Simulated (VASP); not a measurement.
# BaO: what each functional gives, and what it costs, part 2 of 7

How does the gap of BaO depend on the functional? Left out of this account: 1 further run (bands with local mBJ: its energy ran away). LASPH is on for some levels and off for others; the table marks which. The start is a cell from a database of measured crystal structures.

VASP 6.6.1, plane waves and PAW; the level of theory is named at each step.

So far, least gap on mesh and path (eV): step 2 (bands, level LDA, k 4×4×4) 1.73.

The database entry behind the starting cell differs from later determinations by our own check (about 0.7 % short), so it need not match the best structure at ambient conditions.

## (3) Bands with PBE, k 4×4×4

This step: PBE; plane waves and PAW (Ba_sv, O) (VASP 6.6.1).

PBE, the usual starting point, adds the gradient of the density.

Contents of INCAR:

```
SYSTEM = BaO
PREC = Accurate
ENCUT = 520
EDIFF = 1E-06
NELM = 100
ISMEAR = 0
SIGMA = 0.02
LREAL = .FALSE.
ALGO = Normal
GGA = PE
NBANDS = 20
LORBIT = 11
LWAVE = .FALSE.
LCHARG = .FALSE.
KPAR = 4
```

Contents of POSCAR:

```
BaO
1.0
    0.0000000000      2.7500000000      2.7500000000
    2.7500000000      0.0000000000      2.7500000000
    2.7500000000      2.7500000000      0.0000000000
Ba O
1 1
Direct
    0.0000000000      0.0000000000      0.0000000000
    0.5000000000      0.5000000000      0.5000000000
```

Contents of KPOINTS:

```
Automatic mesh
0
Gamma
4 4 4
0 0 0
```

Contents of KPOINTS_OPT:

```
Line mode
16
Line-mode
Reciprocal
  0.00000000   0.00000000   0.00000000 GAMMA
  0.50000000   0.00000000   0.50000000 X

  0.50000000   0.00000000   0.50000000 X
  0.50000000   0.25000000   0.75000000 W

  0.50000000   0.25000000   0.75000000 W
  0.37500000   0.37500000   0.75000000 K

  0.37500000   0.37500000   0.75000000 K
  0.00000000   0.00000000   0.00000000 GAMMA

  0.00000000   0.00000000   0.00000000 GAMMA
  0.50000000   0.50000000   0.50000000 L

  0.50000000   0.50000000   0.50000000 L
  0.62500000   0.25000000   0.62500000 U

  0.62500000   0.25000000   0.62500000 U
  0.50000000   0.25000000   0.75000000 W

  0.50000000   0.25000000   0.75000000 W
  0.50000000   0.50000000   0.50000000 L

  0.50000000   0.50000000   0.50000000 L
  0.37500000   0.37500000   0.75000000 K

  0.62500000   0.25000000   0.62500000 U
  0.50000000   0.00000000   0.50000000 X
```

The projector-augmented-wave data sets are Ba_sv and O (PBE family, release 64).

Run with:

```sh
$ mpirun -np 4 vasp_std
```

Numbers of over 12 decimals in the logs are rounded to 6 here.

The program printed:

```text
[banner, memory and clock lines left out]
running    4 mpi-ranks, on    1 nodes
 distrk:  each k-point on    1 cores,    4 groups
 distr:  one band on    1 cores,    1 groups

 POSCAR found type information on POSCAR BaO
 POSCAR found :  2 types and       2 ions
 LDA part: xc-table for (Slater+PW92), standard interpolation
 POSCAR, INCAR and KPOINTS ok, starting setup
 FFT: planning ... GRIDC
 FFT: planning ... GRID_SOFT
 FFT: planning ... GRID
 WAVECAR not read
 entering main loop
       N       E                     dE             d eps       ncg     rms          rms(c)
DAV:   1     0.686456565587E+02    0.68646E+02   -0.75268E+03   320   0.735E+02
DAV:   2    -0.113734554554E+02   -0.80019E+02   -0.73980E+02   400   0.169E+02
DAV:   3    -0.143668701851E+02   -0.29934E+01   -0.29732E+01   392   0.290E+01
DAV:   4    -0.143984389659E+02   -0.31569E-01   -0.31559E-01   372   0.314E+00
DAV:   5    -0.143988719138E+02   -0.43295E-03   -0.43292E-03   396   0.313E-01    0.967E+00
DAV:   6    -0.120057080478E+02    0.23932E+01   -0.51702E+00   356   0.166E+01    0.619E+00
DAV:   7    -0.117893481583E+02    0.21636E+00   -0.33047E-01   364   0.431E+00    0.238E+00
DAV:   8    -0.117652619000E+02    0.24086E-01   -0.10632E-01   388   0.262E+00    0.382E-01
DAV:   9    -0.117654536479E+02   -0.19175E-03   -0.60341E-03   392   0.591E-01    0.165E-01
DAV:  10    -0.117665758134E+02   -0.11222E-02   -0.23889E-03   344   0.301E-01    0.670E-02
DAV:  11    -0.117665418948E+02    0.33919E-04   -0.16081E-04   400   0.838E-02    0.246E-02
DAV:  12    -0.117665573744E+02   -0.15480E-04   -0.29652E-05   356   0.371E-02    0.127E-02
DAV:  13    -0.117665540651E+02    0.33093E-05   -0.50142E-06   360   0.146E-02    0.262E-03
DAV:  14    -0.117665542749E+02   -0.20979E-06   -0.52145E-07   312   0.491E-03
   1 F= -.11766554E+02 E0= -.11766554E+02  d E =-.274714E-45
 Start KPOINTS_OPT (optional k-point list driver)
k-point batch [1-8\160]
       N       E                     dE             ncg
DAV:   1    -0.253297107512E+03   -0.96343E+03      320
DAV:   2    -0.902806429915E+03   -0.64951E+03      392
DAV:   3    -0.928028512298E+03   -0.25222E+02      384
DAV:   4    -0.928367127127E+03   -0.33861E+00      408
DAV:   5    -0.928372136899E+03   -0.50098E-02      392
DAV:   6    -0.928372230883E+03   -0.93984E-04      416
DAV:   7    -0.928372233040E+03   -0.21572E-05      376
DAV:   8    -0.928372233092E+03   -0.52006E-07      252
[...]
k-point batch [153-160\160]
       N       E                     dE             ncg
DAV:   1    -0.297160773920E+03   -0.53034E+04      320
DAV:   2    -0.918211655214E+03   -0.62105E+03      416
DAV:   3    -0.944764693332E+03   -0.26553E+02      428
DAV:   4    -0.945022002420E+03   -0.25731E+00      412
DAV:   5    -0.945023932359E+03   -0.19299E-02      380
DAV:   6    -0.945023950800E+03   -0.18441E-04      416
DAV:   7    -0.945023950999E+03   -0.19932E-06      308
```

Wall time 40 s (4 MPI ranks of Intel Xeon Platinum 8488C (Sapphire Rapids), shared host); peak memory 0.64 GiB; 2.3 min of CPU time.

Parts of OUTCAR (step 3):

```text
The static configuration has the point symmetry O_h .

 Found      8 irreducible k-points:

   NELECT =      16.0000    total number of electrons

 E-fermi :   2.2343

 k-point     1 :       0.0000    0.0000    0.0000
  band No.  band energies     occupation
    ...
      4      -8.3595      2.00000
      5      -8.3595      2.00000
      6       1.6375      2.00000
      7       1.6375      2.00000
      8       1.6375      2.00000
      9       5.6644      0.00000
     10       6.6951      0.00000
     11       6.6951      0.00000
     12       6.6951      0.00000
     13       9.0163      0.00000
    ...

 k-point     2 :       0.2500    0.0000    0.0000
  band No.  band energies     occupation
    ...
      4      -8.4233      2.00000
      5      -8.4233      2.00000
      6       0.6573      2.00000
      7       0.9858      2.00000
      8       0.9858      2.00000
      9       6.4861      0.00000
     10       7.7957      0.00000
     11       7.7957      0.00000
     12       7.9288      0.00000
     13      10.4523      0.00000
    ...

  Total        1.2719200      1.2719200      1.2719200      0.0000000     -0.0000000      0.0000000
  in kB       48.9939332     48.9939332     48.9939332      0.0000000     -0.0000000      0.0000000
  external PRESSURE =      48.9939332 kB  Pullay stress =       0.0000000 kB

 POSITION                                       TOTAL-FORCE (eV/Angst)
 -----------------------------------------------------------------------------------
      0.00000      0.00000      0.00000         0.000000     -0.000000     -0.000000
      2.75000      2.75000      2.75000        -0.000000      0.000000      0.000000
 -----------------------------------------------------------------------------------
    total drift:                                0.000000      0.000000      0.000000

  FREE ENERGIE OF THE ION-ELECTRON SYSTEM (eV)
  ---------------------------------------------------
  free  energy   TOTEN  =       -11.7665542749 eV

  energy  without entropy=      -11.7665542749  energy(sigma->0) =      -11.76655427

 total charge
# of ion       s       p       d       tot
------------------------------------------
    1        2.019   5.629   0.351   7.999
    2        1.559   3.389   0.000   4.948
--------------------------------------------------
tot          3.578   9.018   0.351  12.947

[... 8 parts as in an earlier step ...]

[... 5 further parts left out ...]
```

At this level the cell is under a pressure of 4.9 GPa, so at these settings it is away from equilibrium.

Numbers from this step:

| Quantity | Value |
| --- | --- |
| SCF cycles | 14 |
| free energy (TOTEN) | -11.77 eV |
| Fermi energy | 2.234 eV |
| pressure | 4.899 GPa |
| least gap on mesh and path | 1.892 eV |
| least direct gap on mesh and path | 1.893 eV |
| valence top at k | 0.5, 0.5, 0 |
| conduction bottom at k | 0.5, 0, 0.5 |
| least direct gap at k | 0.5, 0.5, 0 |

Electronic bands along the path, in eV, zero at the valence-band top; v1 is the highest filled band, c1 the lowest empty one:

```
          point     v3     v2     v1    c1    c2    c3    c4
              Γ  -0.40  -0.40  -0.40  3.63  4.66  4.66  4.66
0.53 of the way  -1.37  -0.37  -0.37  2.79  5.44  7.20  7.20
              X  -0.19  -0.19   0.00  1.89  6.05  8.97  9.52
0.47 of the way  -0.77  -0.25  -0.07  2.59  6.50  7.26  9.35
              W  -1.42  -0.22  -0.22  4.59  4.59  6.92  9.86
0.53 of the way  -1.26  -0.48  -0.17  3.65  5.88  7.00  9.31
              K  -0.99  -0.80  -0.16  3.38  6.60  7.08  8.69
0.53 of the way  -1.57  -1.31  -0.48  4.28  5.57  5.67  6.73
              Γ  -0.40  -0.40  -0.40  3.63  4.66  4.66  4.66
0.47 of the way  -1.30  -0.99  -0.99  4.43  5.63  5.63  5.66
              L  -2.09  -1.58  -1.58  4.94  7.21  7.21  8.29
0.47 of the way  -1.65  -1.34  -1.04  4.81  5.98  7.54  8.25
              U  -0.99  -0.80  -0.16  3.38  6.60  7.08  8.69
0.53 of the way  -1.29  -0.43  -0.18  3.74  5.72  6.99  9.42
              W  -1.42  -0.22  -0.22  4.59  4.59  6.92  9.86
0.53 of the way  -1.65  -1.06  -0.99  4.87  5.58  7.81  8.06
              L  -2.09  -1.58  -1.58  4.94  7.21  7.21  8.29
0.47 of the way  -1.65  -1.34  -1.04  4.81  5.98  7.54  8.25
              K  -0.99  -0.80  -0.16  3.38  6.60  7.08  8.69
      jump to U  -0.99  -0.80  -0.16  3.38  6.60  7.08  8.69
0.47 of the way  -0.48  -0.40  -0.05  2.36  6.42  7.91  9.21
              X  -0.19  -0.19   0.00  1.89  6.05  8.97  9.52
```

Of the projections kept (Ba, O), the largest for each band there; the rest of the weight can lie on other orbitals:

```
point      v3      v2      v1       c1       c2       c3       c4
    Γ  O 0.96  O 0.96  O 0.96  Ba 0.74  Ba 1.00  Ba 1.00  Ba 1.00
    X  O 0.91  O 0.91  O 0.84  Ba 1.00  Ba 0.84  Ba 1.00  Ba 0.52
    W  O 0.86  O 0.83  O 0.83  Ba 0.85  Ba 0.85  Ba 0.88  Ba 1.00
    K  O 0.83  O 0.86  O 0.83  Ba 0.85  Ba 0.81  Ba 0.82  Ba 1.00
    Γ  O 0.96  O 0.96  O 0.96  Ba 0.74  Ba 1.00  Ba 1.00  Ba 1.00
    L  O 0.77  O 0.82  O 0.82  Ba 0.54  Ba 0.83  Ba 0.83  Ba 0.93
```

The electronic bands as a text plot (rows in eV, shown from -2.1 to 7.0 only):

```
    6.8 |           +++     +     +     +        ++    + +    +
    6.4 |          +    +     +        +   +  ++          +  + +
    6.0 |   +  ++++ +    +   + +      +     ++  +     +    ++   +
    5.7 |     +        +  + ++                       +
    5.3 |  + +       +     +  +++    +           +
    4.9 | + +         +    ++  ++  ++   +++++      ++++++++
    4.5 |+ +              +  +  ++++++++     +    ++       +
    4.1 | +          ++       +++   +            +          +
    3.8 |+ +           + +       +++          +
    3.4 |   +       +   +                      ++            +
    3.0 |                                                     +
    2.6 |    ++
    2.3 |      +   +                                           +
    1.9 |       +++                                             +
    1.5 |
    1.1 |
    0.7 |
    0.4 |
    0.0 |        ***** **                      ***           ****
   -0.4 |******** ****** ***********          * ****        *  **
   -0.8 | *    *   *    *       *   **       ***    *      * **
   -1.1 |  *  *     *  ****   **     ***    *****    **   ****
   -1.5 |   **       **   *****       * ******   ***********
   -1.9 |                   *          *****          *****
         Γ       X    W  K        Γ      L     U  W     L   K|U X
```

The gap is 1.89 eV, direct at X. Against LDA that is +0.16 eV; the cost is about the same.

## (4) Bands with TB-mBJ, k 4×4×4

This step: TB-mBJ; plane waves and PAW (Ba_sv, O) (VASP 6.6.1).

TB-mBJ is a local potential fitted to gaps: it costs far less than a hybrid but gives no energy.

Edit INCAR of step 3 so:

```diff
@@ -4,3 +4,3 @@
 EDIFF = 1E-06
-NELM = 100
+NELM = 150
 ISMEAR = 0
@@ -9,3 +9,4 @@
 ALGO = Normal
-GGA = PE
+METAGGA = MBJ
+LASPH = .TRUE.
 NBANDS = 20
```

POSCAR is that of step 3.

KPOINTS is that of step 3.

KPOINTS_OPT is that of step 3.

Run with:

```sh
$ mpirun -np 4 vasp_std
```

The program printed:

```text
[banner, memory and clock lines left out]
running    4 mpi-ranks, on    1 nodes
[...]
[... a notice as in an earlier step ...]

 LDA part: xc-table for (None), standard interpolation
 POSCAR, INCAR and KPOINTS ok, starting setup
[...]
entering main loop
       N       E                     dE             d eps       ncg     rms          rms(c)
DAV:   1     0.477820961943E+03    0.47782E+03   -0.75778E+03   320   0.738E+02
DAV:   2     0.396193026167E+03   -0.81628E+02   -0.75606E+02   400   0.170E+02
DAV:   3     0.393000225619E+03   -0.31928E+01   -0.31685E+01   412   0.301E+01
DAV:   4     0.392969507627E+03   -0.30718E-01   -0.30712E-01   364   0.316E+00
[...]
DAV:   8     0.394611365192E+03    0.17191E+01   -0.76673E-01   344   0.762E+00    0.270E+00
DAV:   9     0.395444606870E+03    0.83324E+00   -0.69250E-01   332   0.642E+00    0.148E+00
DAV:  10     0.396203938639E+03    0.75933E+00   -0.81853E-01   324   0.663E+00    0.847E-01
[... 95 further cycles ...]
DAV: 106     0.377945092032E+03    0.12237E+03   -0.69450E+02   328   0.201E+02    0.156E+01
DAV: 107     0.385079152025E+03    0.71341E+01   -0.17187E+02   320   0.116E+02    0.897E+00
DAV: 108     0.399327639274E+03    0.14248E+02   -0.36592E+02   320   0.147E+02    0.691E+00
DAV: 109     0.401777029813E+03    0.24494E+01   -0.22000E+01   328   0.492E+01    0.557E+00
[...]
DAV: 113     0.375056620475E+03   -0.28294E+02   -0.68167E+01   464   0.373E+01    0.283E+01
DAV: 114     0.368305340490E+03   -0.67513E+01   -0.54695E+02   404   0.136E+02    0.160E+01
DAV: 115     0.366690433394E+03   -0.16149E+01   -0.23782E+02   368   0.118E+02    0.362E+01
|                                                                             |
|     EEEEEEE  RRRRRR   RRRRRR   OOOOOOO  RRRRRR      ###     ###     ###     |
|     E        R     R  R     R  O     O  R     R     ###     ###     ###     |
|     E        R     R  R     R  O     O  R     R     ###     ###     ###     |
|     EEEEE    RRRRRR   RRRRRR   O     O  RRRRRR       #       #       #      |
|     E        R   R    R   R    O     O  R   R                               |
|     E        R    R   R    R   O     O  R    R      ###     ###     ###     |
|     EEEEEEE  R     R  R     R  OOOOOOO  R     R     ###     ###     ###     |
|                                                                             |
|     EDDAV: Call to ZHEGV failed. Returncode = 7 1 8                         |
|                                                                             |
|       ---->  I REFUSE TO CONTINUE WITH THIS SICK JOB ... BYE!!! <----       |
|                                                                             |

1
1
1
1
```

Wall time 79 s (4 MPI ranks).

The run ended with an error.

VASP's message: “EDDAV: Call to ZHEGV failed. Returncode = 7 1 8”. No number of this run is used.

## (5) Starting orbitals for the hybrid with PBE, k 4×4×4

This step: PBE; plane waves and PAW (Ba_sv, O) (VASP 6.6.1).

A hybrid converges badly from random orbitals, so a cheap semilocal run writes a WAVECAR on the same mesh first.

Contents of INCAR:

```
SYSTEM = BaO
PREC = Accurate
ENCUT = 520
EDIFF = 1E-05
NELM = 100
ISMEAR = 0
SIGMA = 0.02
LREAL = .FALSE.
ALGO = Normal
GGA = PE
NBANDS = 14
LORBIT = 11
LWAVE = .TRUE.
LCHARG = .FALSE.
KPAR = 4
```

POSCAR is that of step 4.

KPOINTS is that of step 4.

Run with:

```sh
$ mpirun -np 4 vasp_std
```

The program printed:

```text
[... set-up lines as in an earlier step ...]
 entering main loop
       N       E                     dE             d eps       ncg     rms          rms(c)
DAV:   1     0.826528455950E+02    0.82653E+02   -0.77884E+03   224   0.105E+03
DAV:   2    -0.102867104405E+02   -0.92940E+02   -0.83669E+02   308   0.204E+02
DAV:   3    -0.143416887444E+02   -0.40550E+01   -0.40327E+01   276   0.456E+01
DAV:   4    -0.143969929870E+02   -0.55304E-01   -0.55288E-01   266   0.562E+00
DAV:   5    -0.143987961098E+02   -0.18031E-02   -0.18031E-02   270   0.817E-01    0.967E+00
DAV:   6    -0.119978438568E+02    0.24010E+01   -0.95920E+00   230   0.237E+01    0.633E+00
DAV:   7    -0.117874620908E+02    0.21038E+00   -0.70653E-01   244   0.665E+00    0.227E+00
DAV:   8    -0.117632906600E+02    0.24171E-01   -0.95461E-02   254   0.321E+00    0.518E-01
DAV:   9    -0.117653469067E+02   -0.20562E-02   -0.79115E-03   254   0.826E-01    0.164E-01
DAV:  10    -0.117665845918E+02   -0.12377E-02   -0.23414E-03   224   0.399E-01    0.438E-02
DAV:  11    -0.117665462292E+02    0.38363E-04   -0.16834E-04   266   0.131E-01    0.223E-02
DAV:  12    -0.117665536807E+02   -0.74514E-05   -0.30577E-05   216   0.485E-02
   1 F= -.11766554E+02 E0= -.11766554E+02  d E =-.110489E-36
 writing wavefunctions
```

Wall time 9.2 s (4 MPI ranks); peak memory 0.61 GiB.

From OUTCAR (step 5):

```text
The static configuration has the point symmetry O_h .

 Found      8 irreducible k-points:

   k-points           NKPTS =      8   k-points in BZ     NKDIM =      8   number of bands    NBANDS=     14

   NELECT =      16.0000    total number of electrons

 E-fermi :   2.2123

 k-point     1 :       0.0000    0.0000    0.0000
  band No.  band energies     occupation
    ...
      4      -8.3599      2.00000
      5      -8.3599      2.00000
      6       1.6367      2.00000
      7       1.6367      2.00000
      8       1.6367      2.00000
      9       5.6639      0.00000
     10       6.6950      0.00000
     11       6.6950      0.00000
     12       6.6950      0.00000
     13       9.0161      0.00000
    ...

 k-point     2 :       0.2500    0.0000    0.0000
  band No.  band energies     occupation
    ...
      4      -8.4237      2.00000
      5      -8.4237      2.00000
      6       0.6566      2.00000
      7       0.9851      2.00000
      8       0.9851      2.00000
      9       6.4857      0.00000
     10       7.7955      0.00000
     11       7.7955      0.00000
     12       7.9283      0.00000
     13      10.4520      0.00000
    ...

  Total        1.2772602      1.2772602      1.2772602      0.0000000     -0.0000000      0.0000000
  in kB       49.1996373     49.1996373     49.1996373      0.0000000     -0.0000000      0.0000000
  external PRESSURE =      49.1996373 kB  Pullay stress =       0.0000000 kB

 POSITION                                       TOTAL-FORCE (eV/Angst)
 -----------------------------------------------------------------------------------
      0.00000      0.00000      0.00000        -0.000000      0.000000     -0.000000
      2.75000      2.75000      2.75000         0.000000     -0.000000      0.000000
 -----------------------------------------------------------------------------------
    total drift:                                0.000000      0.000000      0.000000

  FREE ENERGIE OF THE ION-ELECTRON SYSTEM (eV)
  ---------------------------------------------------
  free  energy   TOTEN  =       -11.7665536807 eV

  energy  without entropy=      -11.7665536807  energy(sigma->0) =      -11.76655368

[... 8 parts as in an earlier step ...]

[... 5 further parts left out ...]
```

The gap is read at the computed k points alone, so it is an upper bound if they miss the band edges.

A gap read on the k-mesh alone can miss the band edges.

This step gave:

```
SCF cycles                     : 12
bands                          : 14
Fermi energy                   : 2.212 eV
pressure                       : 4.920 GPa
conduction bottom at k         : 0.5, 0.5, 0
gap on the k-mesh              : 1.893 eV
least direct gap on the k-mesh : 1.893 eV
```

## Going back to the run that failed

The band run in step 4 stopped with an error:

```text
|     EDDAV: Call to ZHEGV failed. Returncode = 7 1 8                         |
```

The new tries, beside the failed run:

| run | outcome | wall time |
| --- | --- | --- |
| first run | stopped with an error | 79 s |
| the same settings | not converged after 150 cycles | 97 s |
| gentler mixing of the density and more electronic steps | stopped with an error | 3.4 min |
| the data sets Ba_sv_GW + O_GW at 520 eV and more electronic steps | converged after 62 cycles | 52 s |

The first run was on 4 MPI ranks of Intel Xeon Platinum 8488C (Sapphire Rapids), shared host. The new runs used another build of VASP 6.6.1, on 4 MPI ranks of AMD EPYC (Zen 5) in a virtual machine, shared host. The input that worked differs from the first in these lines:

```diff
-NELM = 150
+NELM = 300
-NBANDS = 20
```

Started by `mpirun -np 4 vasp_std`, it ends with:

```text
DAV:  60     0.394838210486E+03    0.68538E-05   -0.12994E-10   108   0.269E-04    0.681E-06
DAV:  61     0.394838217348E+03    0.68626E-05   -0.96366E-11   108   0.243E-04    0.101E-05
DAV:  62     0.394838217689E+03    0.34043E-06   -0.58274E-11   108   0.193E-04
   1 F= 0.39483822E+03 E0= 0.39483822E+03  d E =-.131305E-20
```

Among its results: gap 3.392 eV. The run that converged has the data sets Ba_sv_GW and O_GW in place of Ba_sv and O. Gentler mixing on the first data sets didn't help. The new run's energies have another zero than those of runs on the first data sets.

[end of part 2 of 7]

[Lines on the potential files, build, host, timing and source positions are cut from VASP's logs without a mark.]

[Logs are printed without paths, hosts, clocks, repeated set-up lines and the standing remarks that a program may print on its own settings, such as how far it seeks lower states.]

[Hosts, paths, dates, database ids (printed as entryN), source tags and the programs' standing remarks are cut or masked in the printed files.]

[In band tables of VASP the shares of atoms and orbitals are scaled to a sum of 1 inside the atoms' spheres.]
